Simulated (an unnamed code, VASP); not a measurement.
## SiTe2 in two plane-wave programs

One calculation is typed for both programs; each brings its own data sets. How far apart do they land? The cell is taken from a series of runs on this material, whose earlier steps may have relaxed, scaled, displaced or heated it; both programs get it as it stands.

Method: plane waves, with VASP 6.6.1 beside it; PBE, in the unnamed code.

## Step 1: Starting point

The cell holds 3 atoms: 1 Si and 2 Te. Cell: a = 3.578 Å, b = 3.632 Å, c = 31.000 Å, α = 90.0°, β = 90.0°, γ = 119.5°. Vacuum lies along c.

As a file:

```xyz
3
Lattice="3.5780 0.0000 0.0000 -1.7890 3.1606 0.0000 0.0000 0.0000 31.0000" Properties=species:S:1:pos:R:3
Si    0.0000    2.1260   10.0000
Te    1.7890    1.0441   11.8933
Te    1.7890    1.0441    8.1067
```

## Step 2: VASP: zone-centre phonons, PBE

Second derivatives magnify differences that forces hide, and they need a tight electronic threshold.

Lines of VASP's logs that name or quote its potential files are left out.

INCAR reads:

```
SYSTEM = SiTe2
PREC = Accurate
ENCUT = 500
EDIFF = 1E-08
NELM = 120
ISMEAR = 1
SIGMA = 0.2
LREAL = .FALSE.
ALGO = Normal
GGA = PE
NBANDS = 14
LORBIT = 11
LWAVE = .FALSE.
LCHARG = .FALSE.
ISIF = 2
LDIPOL = .TRUE.
IDIPOL = 3
DIPOL = 0.5 0.5 0.323
LVHAR = .TRUE.
IBRION = 8
LASPH = .TRUE.
GGA_COMPAT = .FALSE.
NELMDL = -8
KPAR = 2
```

POSCAR reads:

```
SiTe2
1.0
    3.5780412400      0.0000000000      0.0000000000
   -1.7890206200      3.1606481018      0.0000000000
    0.0000000000      0.0000000000     31.0000000000
Si Te
1 2
Direct
    0.3363234268      0.6726468536      0.3225806452
    0.6651716199      0.3303432398      0.3836547597
    0.6651716199      0.3303432398      0.2615065307
```

KPOINTS reads:

```
Automatic mesh
0
Gamma
15 15 1
0 0 0
```

PAW data sets: Si and Te (PBE family, release 64).

Started as:

```sh
$ mpirun -np 2 vasp_std
```

Numbers of over 12 decimals in the logs are rounded to 6 here.

The log of the run:

```text
[banner, memory and clock lines left out]
running    2 mpi-ranks, on    1 nodes
 distrk:  each k-point on    1 cores,    2 groups
 distr:  one band on    1 cores,    1 groups

 POSCAR found type information on POSCAR SiTe
 POSCAR found :  2 types and       3 ions
 LDA part: xc-table for (Slater+PW92), standard interpolation
 POSCAR, INCAR and KPOINTS ok, starting setup
 FFT: planning ... GRIDC
 FFT: planning ... GRID_SOFT
 FFT: planning ... GRID
 WAVECAR not read
 entering main loop
       N       E                     dE             d eps       ncg     rms          rms(c)
DAV:   1     0.101504048485E+03    0.10150E+03   -0.42881E+03  1792   0.738E+02
DAV:   2    -0.115764538555E+01   -0.10266E+03   -0.95088E+02  2988   0.122E+02
DAV:   3    -0.106268872167E+02   -0.94692E+01   -0.93308E+01  2364   0.464E+01
DAV:   4    -0.108916826473E+02   -0.26480E+00   -0.26438E+00  2428   0.970E+00
DAV:   5    -0.109012596222E+02   -0.95770E-02   -0.95767E-02  2884   0.193E+00
DAV:   6    -0.109013578879E+02   -0.98266E-04   -0.98265E-04  2590   0.167E-01
DAV:   7    -0.109013622983E+02   -0.44104E-05   -0.44102E-05  2898   0.320E-02
DAV:   8    -0.109013624004E+02   -0.10209E-06   -0.10207E-06  2666   0.357E-03    0.831E+00
DAV:   9    -0.108283809456E+02    0.72981E-01   -0.89822E-02  2236   0.219E+00    0.461E+00
DAV:  10    -0.108176301178E+02    0.10751E-01   -0.45024E-02  2456   0.122E+00    0.616E-01
DAV:  11    -0.108173746022E+02    0.25552E-03   -0.37294E-03  2400   0.385E-01    0.293E-01
DAV:  12    -0.108170915333E+02    0.28307E-03   -0.53571E-04  2552   0.137E-01    0.102E-01
DAV:  13    -0.108169822257E+02    0.10931E-03   -0.11142E-04  2414   0.591E-02    0.212E-02
DAV:  14    -0.108169918134E+02   -0.95878E-05   -0.27376E-05  2418   0.258E-02    0.194E-02
[...]
DAV:  21    -0.108172746735E+02   -0.42048E-05   -0.68924E-08  2196   0.808E-04    0.127E-04
DAV:  22    -0.108172762698E+02   -0.15962E-05   -0.26857E-08  2226   0.460E-04    0.295E-04
DAV:  23    -0.108172777253E+02   -0.14556E-05   -0.21871E-08  2066   0.378E-04    0.894E-05
DAV:  24    -0.108172780584E+02   -0.33302E-06   -0.91152E-10  1670   0.123E-04    0.531E-05
DAV:  25    -0.108172783472E+02   -0.28887E-06   -0.16182E-09  1506   0.124E-04    0.551E-05
DAV:  26    -0.108172783616E+02   -0.14382E-07    0.44694E-10  1704   0.381E-05    0.296E-05
DAV:  27    -0.108172783921E+02   -0.30528E-07    0.47468E-10  1362   0.366E-05    0.811E-06
DAV:  28    -0.108172783963E+02   -0.41982E-08    0.59529E-10  1556   0.148E-05
   1 F= -.10817278E+02 E0= -.10818367E+02  d E =0.326687E-02
 Linear response reoptimize wavefunctions to high precision
DAV:   1    -0.108172783968E+02   -0.43531E-09    0.61430E-10  1668   0.629E-06
DAV:   2    -0.108172783968E+02    0.72760E-11    0.61626E-10  1490   0.294E-06
 Linear response DOF=           6
 Linear response progress:
  Degree of freedom:   1/  6
       N       E                     dE             d eps       ncg     rms          rms(c)
RMM:   1    -0.161064282387E-01   -0.16106E-01    0.45111E-03  7302   0.720E-01
RMM:   2    -0.145629832500E-01    0.15434E-02   -0.98595E-04  4989   0.173E-01    0.617E-02
RMM:   3    -0.145437907688E-01    0.19192E-04   -0.41430E-05  5010   0.402E-02    0.353E-02
RMM:   4    -0.145405796502E-01    0.32111E-05   -0.13393E-05  5133   0.234E-02    0.419E-03
RMM:   5    -0.145344205907E-01    0.61591E-05   -0.75749E-07  5441   0.594E-03    0.165E-03
RMM:   6    -0.145300341988E-01    0.43864E-05   -0.71306E-08  5434   0.148E-03    0.474E-04
RMM:   7    -0.145302482246E-01   -0.21403E-06   -0.65804E-09  5498   0.511E-04    0.123E-04
RMM:   8    -0.145307389215E-01   -0.49070E-06   -0.13555E-09  5556   0.165E-04    0.269E-05
RMM:   9    -0.145306202811E-01    0.11864E-06   -0.83878E-10  5652   0.570E-05    0.104E-05
RMM:  10    -0.145305879257E-01    0.32355E-07   -0.12480E-09  5778   0.162E-05    0.256E-06
RMM:  11    -0.145305909616E-01   -0.30359E-08   -0.12043E-09  5366   0.800E-06    0.600E-07
 first order change of Fermi-energy  -0.68991E-04
 force on displaced ion       1 direction 1 :  -2.255   0.003   0.000
 Linear response progress:
  Degree of freedom:   2/  6
       N       E                     dE             d eps       ncg     rms          rms(c)
RMM:   1    -0.165383151889E-01   -0.16538E-01    0.49732E-03  4139   0.734E-01
RMM:   2    -0.148590702482E-01    0.16792E-02   -0.10706E-03  2861   0.179E-01    0.660E-02
RMM:   3    -0.148497423325E-01    0.93279E-05   -0.47654E-05  2860   0.423E-02    0.377E-02
RMM:   4    -0.148589892446E-01   -0.92469E-05   -0.15202E-05  2949   0.243E-02    0.460E-03
RMM:   5    -0.148540546297E-01    0.49346E-05   -0.86202E-07  3106   0.612E-03    0.180E-03
RMM:   6    -0.148486874356E-01    0.53672E-05   -0.96020E-08  3062   0.171E-03    0.541E-04
RMM:   7    -0.148488686515E-01   -0.18122E-06   -0.11224E-08  3108   0.607E-04    0.145E-04
RMM:   8    -0.148494892749E-01   -0.62062E-06   -0.24335E-09  3144   0.199E-04    0.375E-05
RMM:   9    -0.148493971879E-01    0.92087E-07   -0.60002E-10  3212   0.652E-05    0.151E-05
RMM:  10    -0.148493350710E-01    0.62117E-07   -0.14274E-09  3265   0.239E-05    0.358E-06
RMM:  11    -0.148493413437E-01   -0.62727E-08   -0.12168E-09  3311   0.105E-05    0.206E-06
 first order change of Fermi-energy   0.79819E-01
[...]
RMM:   5    -0.295951877119E-01   -0.48260E-04   -0.33095E-04  3043   0.682E-02    0.265E-02
RMM:   6    -0.296019735317E-01   -0.67858E-05   -0.85309E-06  3102   0.167E-02    0.151E-02
RMM:   7    -0.296451654060E-01   -0.43192E-04   -0.69289E-06  3277   0.118E-02    0.320E-03
RMM:   8    -0.296444473560E-01    0.71805E-06   -0.30305E-07  3154   0.290E-03    0.176E-03
RMM:   9    -0.296600794075E-01   -0.15632E-04   -0.76067E-07  3240   0.305E-03    0.917E-04
RMM:  10    -0.296680430431E-01   -0.79636E-05   -0.44259E-07  3187   0.198E-03    0.523E-04
RMM:  11    -0.296723990953E-01   -0.43561E-05   -0.36275E-07  3284   0.154E-03    0.216E-04
RMM:  12    -0.296750213410E-01   -0.26222E-05   -0.39107E-07  3366   0.130E-03    0.157E-04
RMM:  13    -0.296745624703E-01    0.45887E-06   -0.14631E-07  3464   0.530E-04    0.109E-04
RMM:  14    -0.296740904443E-01    0.47203E-06   -0.19320E-07  3406   0.359E-04    0.325E-05
RMM:  15    -0.296733911173E-01    0.69933E-06   -0.81514E-08  3415   0.223E-04    0.402E-05
RMM:  16    -0.296729373939E-01    0.45372E-06   -0.68376E-08  3453   0.994E-05    0.200E-05
RMM:  17    -0.296726823996E-01    0.25499E-06   -0.28101E-08  3343   0.443E-05    0.268E-06
RMM:  18    -0.296726385724E-01    0.43827E-07   -0.15392E-08  3213   0.135E-05    0.239E-06
RMM:  19    -0.296726328899E-01    0.56825E-08   -0.10267E-09  2969   0.831E-06    0.168E-06
 first order change of Fermi-energy  -0.16418E-01
 force on displaced ion       1 direction 3 :   0.000  -0.001   2.133
 Linear response progress:
  Degree of freedom:   4/  6
       N       E                     dE             d eps       ncg     rms          rms(c)
RMM:   1    -0.377961112320E-01   -0.37796E-01    0.27289E-02  7431   0.966E-01
RMM:   2    -0.373966440898E-01    0.39947E-03   -0.16098E-03  5108   0.254E-01    0.439E-02
RMM:   3    -0.374151267701E-01   -0.18483E-04   -0.92459E-05  5124   0.578E-02    0.331E-02
RMM:   4    -0.374116288806E-01    0.34979E-05   -0.83450E-06  5433   0.183E-02    0.196E-02
RMM:   5    -0.374112864283E-01    0.34245E-06   -0.25335E-06  5280   0.115E-02    0.238E-03
RMM:   6    -0.374083320021E-01    0.29544E-05   -0.12594E-06  5540   0.306E-03    0.164E-03
RMM:   7    -0.374049049462E-01    0.34271E-05    0.30421E-07  5454   0.119E-03    0.620E-04
RMM:   8    -0.374023889881E-01    0.25160E-05    0.23390E-08  5617   0.541E-04    0.123E-04
RMM:   9    -0.374027619087E-01   -0.37292E-06   -0.89858E-09  5762   0.139E-04    0.745E-05
RMM:  10    -0.374029154949E-01   -0.15359E-06   -0.44755E-09  5669   0.578E-05    0.160E-05
RMM:  11    -0.374029232766E-01   -0.77817E-08   -0.34469E-09  5806   0.181E-05    0.295E-06
 first order change of Fermi-energy  -0.10208E-03
 force on displaced ion       2 direction 1 :  -1.062  -0.004   0.010
 Linear response progress:
  Degree of freedom:   5/  6
       N       E                     dE             d eps       ncg     rms          rms(c)
RMM:   1    -0.384506379421E-01   -0.38451E-01    0.29538E-02  4245   0.978E-01
RMM:   2    -0.380795936230E-01    0.37104E-03   -0.16844E-03  2907   0.257E-01    0.461E-02
RMM:   3    -0.381018681578E-01   -0.22275E-04   -0.93348E-05  2884   0.591E-02    0.350E-02
RMM:   4    -0.381039394355E-01   -0.20713E-05   -0.83507E-06  3095   0.192E-02    0.200E-02
RMM:   5    -0.381127044363E-01   -0.87650E-05   -0.16179E-06  3045   0.116E-02    0.370E-03
RMM:   6    -0.381108826871E-01    0.18217E-05   -0.11305E-06  3088   0.349E-03    0.190E-03
RMM:   7    -0.381077141516E-01    0.31685E-05    0.41590E-08  3084   0.134E-03    0.620E-04
RMM:   8    -0.381058556145E-01    0.18585E-05    0.23300E-08  3215   0.517E-04    0.107E-04
RMM:   9    -0.381061337149E-01   -0.27810E-06   -0.34840E-09  3264   0.141E-04    0.659E-05
RMM:  10    -0.381062892916E-01   -0.15558E-06   -0.51312E-09  3194   0.597E-05    0.163E-05
RMM:  11    -0.381063125184E-01   -0.23227E-07    0.96697E-09  3288   0.213E-05    0.339E-06
RMM:  12    -0.381063114141E-01    0.11044E-08    0.32344E-09  3296   0.894E-06    0.148E-06
 first order change of Fermi-energy  -0.40039E-01
 force on displaced ion       2 direction 2 :  -0.000  -1.115  -0.154
 Linear response progress:
  Degree of freedom:   6/  6
       N       E                     dE             d eps       ncg     rms          rms(c)
RMM:   1    -0.890664315988E-01   -0.89066E-01    0.24111E-01  5183   0.158E+00
RMM:   2    -0.855166088899E-01    0.35498E-02   -0.44412E-03  3080   0.543E-01    0.322E-01
RMM:   3    -0.958282724934E-01   -0.10312E-01   -0.16806E-02  3609   0.376E-01    0.486E-01
RMM:   4    -0.755317743140E-01    0.20296E-01   -0.47388E-03  3533   0.217E-01    0.661E-02
RMM:   5    -0.754639598157E-01    0.67814E-04   -0.29304E-04  3147   0.673E-02    0.219E-02
RMM:   6    -0.755220847402E-01   -0.58125E-04   -0.88648E-06  3158   0.172E-02    0.162E-02
RMM:   7    -0.756348442691E-01   -0.11276E-03   -0.82708E-06  3219   0.121E-02    0.284E-03
RMM:   8    -0.756613196989E-01   -0.26475E-04   -0.64068E-07  3320   0.348E-03    0.212E-03
RMM:   9    -0.757270779950E-01   -0.65758E-04   -0.19389E-06  3151   0.449E-03    0.911E-04
RMM:  10    -0.757342642580E-01   -0.71863E-05   -0.88777E-08  3255   0.110E-03    0.759E-04
RMM:  11    -0.757604102602E-01   -0.26146E-04   -0.10852E-06  3152   0.266E-03    0.376E-04
RMM:  12    -0.757622625082E-01   -0.18522E-05    0.11431E-08  3368   0.558E-04    0.280E-04
RMM:  13    -0.757665987973E-01   -0.43363E-05   -0.86547E-08  3364   0.107E-03    0.143E-04
RMM:  14    -0.757668203768E-01   -0.22158E-06    0.22549E-07  3466   0.352E-04    0.935E-05
[...]
RMM:  19    -0.757629716830E-01    0.20486E-06   -0.21472E-09  3350   0.289E-05    0.623E-06
RMM:  20    -0.757628663217E-01    0.10536E-06   -0.65541E-09  3386   0.146E-05    0.485E-06
RMM:  21    -0.757628531058E-01    0.13216E-07    0.42212E-09  3155   0.106E-05    0.228E-06
RMM:  22    -0.757628782067E-01   -0.25101E-07    0.31513E-09  2838   0.347E-06    0.138E-06
RMM:  23    -0.757629268661E-01   -0.48659E-07    0.11511E-09  2939   0.357E-06    0.687E-07
RMM:  24    -0.757629685812E-01   -0.41715E-07    0.25743E-09  2645   0.263E-06    0.103E-06
RMM:  25    -0.757629862027E-01   -0.17621E-07    0.23720E-09  2495   0.194E-06    0.563E-07
RMM:  26    -0.757629921486E-01   -0.59459E-08    0.13218E-09  1945   0.124E-06    0.361E-07
 first order change of Fermi-energy   0.57134E+00
 force on displaced ion       2 direction 3 :  -0.000  -0.154  -6.876
 Linear response finished
```

OUTCAR, selected parts (step 2):

```text
ion  position               nearest neighbor table
   1  0.336  0.673  0.323-   2 2.81   3 2.81   2 2.82   3 2.82   2 2.82   3 2.82
   2  0.665  0.330  0.384-   1 2.81   1 2.82   1 2.82
   3  0.665  0.330  0.262-   1 2.81   1 2.82   1 2.82

  LATTYP: Found a base centered orthorhombic cell.
 ALAT       =     3.5780412400
 B/A-ratio  =     1.7666918237
 C/A-ratio  =     8.6639582723

 Subroutine GETGRP returns: Found  4 space group operations
 (whereof  2 operations were pure point group operations)

The static configuration has the point symmetry C_1h.
 The point group associated with its full space group is C_2v.

 Found     64 irreducible k-points:

   k-points           NKPTS =     64   k-points in BZ     NKDIM =     64   number of bands    NBANDS=     14

   dimension x,y,z NGX =    28 NGY =   28 NGZ =  240
   dimension x,y,z NGXF=    56 NGYF=   56 NGZF=  480

   ENCUT  =  500.0 eV  36.75 Ry    6.06 a.u.   6.52  6.62 56.52*2*pi/ulx,y,z

   NELECT =      16.0000    total number of electrons

 k-points in reciprocal lattice and weights: Automatic mesh
   0.00000000  0.00000000  0.00000000       0.004
   0.06666667  0.00000000  0.00000000       0.018
   0.13333333  0.00000000  0.00000000       0.018
   0.20000000  0.00000000  0.00000000       0.018
   0.26666667  0.00000000  0.00000000       0.018
   0.33333333  0.00000000  0.00000000       0.018
   0.40000000  0.00000000  0.00000000       0.018
   0.46666667 -0.00000000  0.00000000       0.018
   0.00000000  0.06666667  0.00000000       0.009
[...]
0.00000000  0.46666667  0.00000000       0.009
   0.06666667  0.46666667  0.00000000       0.009

 dipolmoment           0.000000      0.000000     -0.000000 electrons x Angstroem

 average (electrostatic) potential at core
       1 -92.1694       2 -96.7271       3 -96.7271

  Total       -0.6267805     -0.5096606      0.0211484      0.0000000      0.0000000      0.0000000
  in kB       -2.8644609     -2.3292092      0.0966508      0.0000000      0.0000000      0.0000000
  external PRESSURE =      -1.6990065 kB  Pullay stress =       0.0000000 kB

  energy-cutoff  :      500.00
  volume of cell :      350.58
      direct lattice vectors                 reciprocal lattice vectors
     3.578041240  0.000000000  0.000000000     0.279482525  0.158195403  0.000000000
    -1.789020620  3.160648102  0.000000000     0.000000000  0.316390806  0.000000000
     0.000000000  0.000000000 31.000000000     0.000000000  0.000000000  0.032258065

 POSITION                                       TOTAL-FORCE (eV/Angst)
 -----------------------------------------------------------------------------------
      0.00000      2.12600     10.00000        -0.000000     -0.000770      0.000000
      1.78902      1.04410     11.89330         0.000000      0.000385      0.006919
      1.78902      1.04410      8.10670         0.000000      0.000385     -0.006919
 -----------------------------------------------------------------------------------
    total drift:                               -0.000000      0.000107     -0.000000

 Eigenvectors and eigenvalues of the dynamical matrix
 ----------------------------------------------------

   1 f  =    4.667016 THz    29.323729 2PiTHz  155.674912 cm-1    19.301220 meV
             X         Y         Z           dx          dy          dz
      0.000000  2.126000 10.000000     0.949187    0.000000    0.000000
      1.789021  1.044099 11.893298    -0.222536    0.000000   -0.000000
      1.789021  1.044099  8.106702    -0.222536    0.000000   -0.000000

   2 f  =    4.639182 THz    29.148839 2PiTHz  154.746448 cm-1    19.186106 meV
             X         Y         Z           dx          dy          dz
      0.000000  2.126000 10.000000     0.000000   -0.933417   -0.000000
      1.789021  1.044099 11.893298    -0.000000    0.218787    0.128446
      1.789021  1.044099  8.106702    -0.000000    0.218787   -0.128446

   3 f  =    4.580143 THz    28.777887 2PiTHz  152.777123 cm-1    18.941941 meV
             X         Y         Z           dx          dy          dz
      0.000000  2.126000 10.000000     0.000000    0.000000   -0.399455
      1.789021  1.044099 11.893298    -0.000000    0.007222    0.648202
      1.789021  1.044099  8.106702     0.000000   -0.007222    0.648202

   4 f  =    3.546195 THz    22.281398 2PiTHz  118.288318 cm-1    14.665876 meV
             X         Y         Z           dx          dy          dz
      0.000000  2.126000 10.000000    -0.000000   -0.172385   -0.000000
      1.789021  1.044099 11.893298     0.000000    0.040497   -0.695343
      1.789021  1.044099  8.106702    -0.000000    0.040497    0.695343

   5 f  =    1.473516 THz     9.258375 2PiTHz   49.151209 cm-1     6.093970 meV
             X         Y         Z           dx          dy          dz
      0.000000  2.126000 10.000000     0.000000   -0.000000   -0.003063
      1.789021  1.044099 11.893298    -0.000000    0.707048   -0.008822
      1.789021  1.044099  8.106702     0.000000   -0.707048   -0.008822

   6 f  =    1.382227 THz     8.684790 2PiTHz   46.106137 cm-1     5.716430 meV
             X         Y         Z           dx          dy          dz
      0.000000  2.126000 10.000000    -0.000000    0.000000    0.000000
      1.789021  1.044099 11.893298    -0.707107   -0.000000   -0.000000
      1.789021  1.044099  8.106702     0.707107    0.000000    0.000000

   7 f/i=    0.000747 THz     0.004693 2PiTHz    0.024915 cm-1     0.003089 meV
             X         Y         Z           dx          dy          dz
      0.000000  2.126000 10.000000     0.314714    0.000000    0.000000
      1.789021  1.044099 11.893298     0.671176    0.000000    0.000000
      1.789021  1.044099  8.106702     0.671176    0.000000   -0.000000

   8 f/i=    0.001096 THz     0.006884 2PiTHz    0.036546 cm-1     0.004531 meV
             X         Y         Z           dx          dy          dz
      0.000000  2.126000 10.000000     0.000000   -0.314667   -0.000000
      1.789021  1.044099 11.893298     0.000000   -0.671187   -0.000085
      1.789021  1.044099  8.106702     0.000000   -0.671187    0.000085

   9 f/i=    5.105411 THz    32.078244 2PiTHz  170.298186 cm-1    21.114275 meV
             X         Y         Z           dx          dy          dz
      0.000000  2.126000 10.000000     0.000000   -0.000000   -0.916748
      1.789021  1.044099 11.893298     0.000000   -0.005509   -0.282412
      1.789021  1.044099  8.106702     0.000000    0.005509   -0.282412

 ELASTIC MODULI CONTR FROM IONIC RELAXATION (kBar)
 Direction    XX          YY          ZZ          XY          YZ          ZX
 --------------------------------------------------------------------------------
 XX         -51.8754      3.8461    -66.7917      0.0000     -0.0000     -0.0000
 YY           3.8461    -22.2518    -49.7739      0.0000      0.0000      0.0000
 ZZ         -66.7917    -49.7739   -222.3364      0.0000     -0.0000     -0.0000
 XY           0.0000      0.0000      0.0000     -4.8023      0.0000      0.0000
 YZ          -0.0000      0.0000     -0.0000      0.0000     -0.0182     -0.0000
 ZX          -0.0000      0.0000     -0.0000      0.0000     -0.0000    -64.3256
 --------------------------------------------------------------------------------

 vacuum level on the upper side and lower side of the slab         2.636         2.636
```

Energies printed during the response cycles are not total energies of the cell.

## Rerun: the dipole correction in a response run

The input of VASP's phonon run in step 2 combines linear response (IBRION = 8) with the dipole correction (LDIPOL). VASP doesn't warn of that, but in this version the combination can spoil the modes that move atoms along the normal. The modes show it: a free slab can be moved in any direction at no cost, so three of them must be zero, yet only two lie within 10 cm⁻¹ of zero.

The rerun leaves the dipole correction out. Changes to INCAR:

```diff
-LDIPOL = .TRUE.
-IDIPOL = 3
-DIPOL = 0.5 0.5 0.323
-LVHAR = .TRUE.
-KPAR = 2
+KPAR = 8
```

KPAR shares the k points among the ranks. The runs of the test:

| run | LDIPOL |
| --- | --- |
| first run | on |
| rerun | off |
| finite displacements | on |

The modes in cm⁻¹, with imaginary ones negative and each column sorted, so that a row need not be the same vibration throughout:

| no. | first run | rerun | finite displacements |
| --- | --- | --- | --- |
| 1 | -170.3 | 0.0 | 0.0 |
| 2 | 0.0 | 0.0 | 0.0 |
| 3 | 0.0 | 0.0 | 0.0 |
| 4 | 46.1 | 46.1 | 46.5 |
| 5 | 49.2 | 49.1 | 49.4 |
| 6 | 118.3 | 118.3 | 118.3 |
| 7 | 152.8 | 143.3 | 143.2 |
| 8 | 154.7 | 154.7 | 154.7 |
| 9 | 155.7 | 155.7 | 155.6 |

Finite displacements (IBRION = 6) are an independent check, and do work with the dipole correction. Row by row, the rerun and that check differ by at most 0.4 cm⁻¹. The first run was on 2 MPI ranks of Intel Xeon 6975P-C (Granite Rapids), shared host. The new runs used another build of VASP 6.6.1, on 8 MPI ranks of AMD EPYC (Zen 3) in a virtual machine, shared host.

Row by row, the first run and the rerun differ most at no. 1 (-170.3 against 0.0 cm⁻¹) and no. 7 (152.8 against 143.3 cm⁻¹). These values supersede the first ones. Other numbers and conclusions above still rest on the first settings, and may be off too.

[end of part 1 of 2]

[Lines on the potential files, build, host, timing and source positions are cut from VASP's logs without a mark.]

[Logs are printed without paths, hosts, clocks, repeated set-up lines and the standing remarks that a program may print on its own settings, such as how far it seeks lower states.]

[Hosts, paths, dates, database ids (printed as entryN), source tags and the programs' standing remarks are cut or masked in the printed files.]

[VASP runs that did not converge can be left out without a line of their own.]
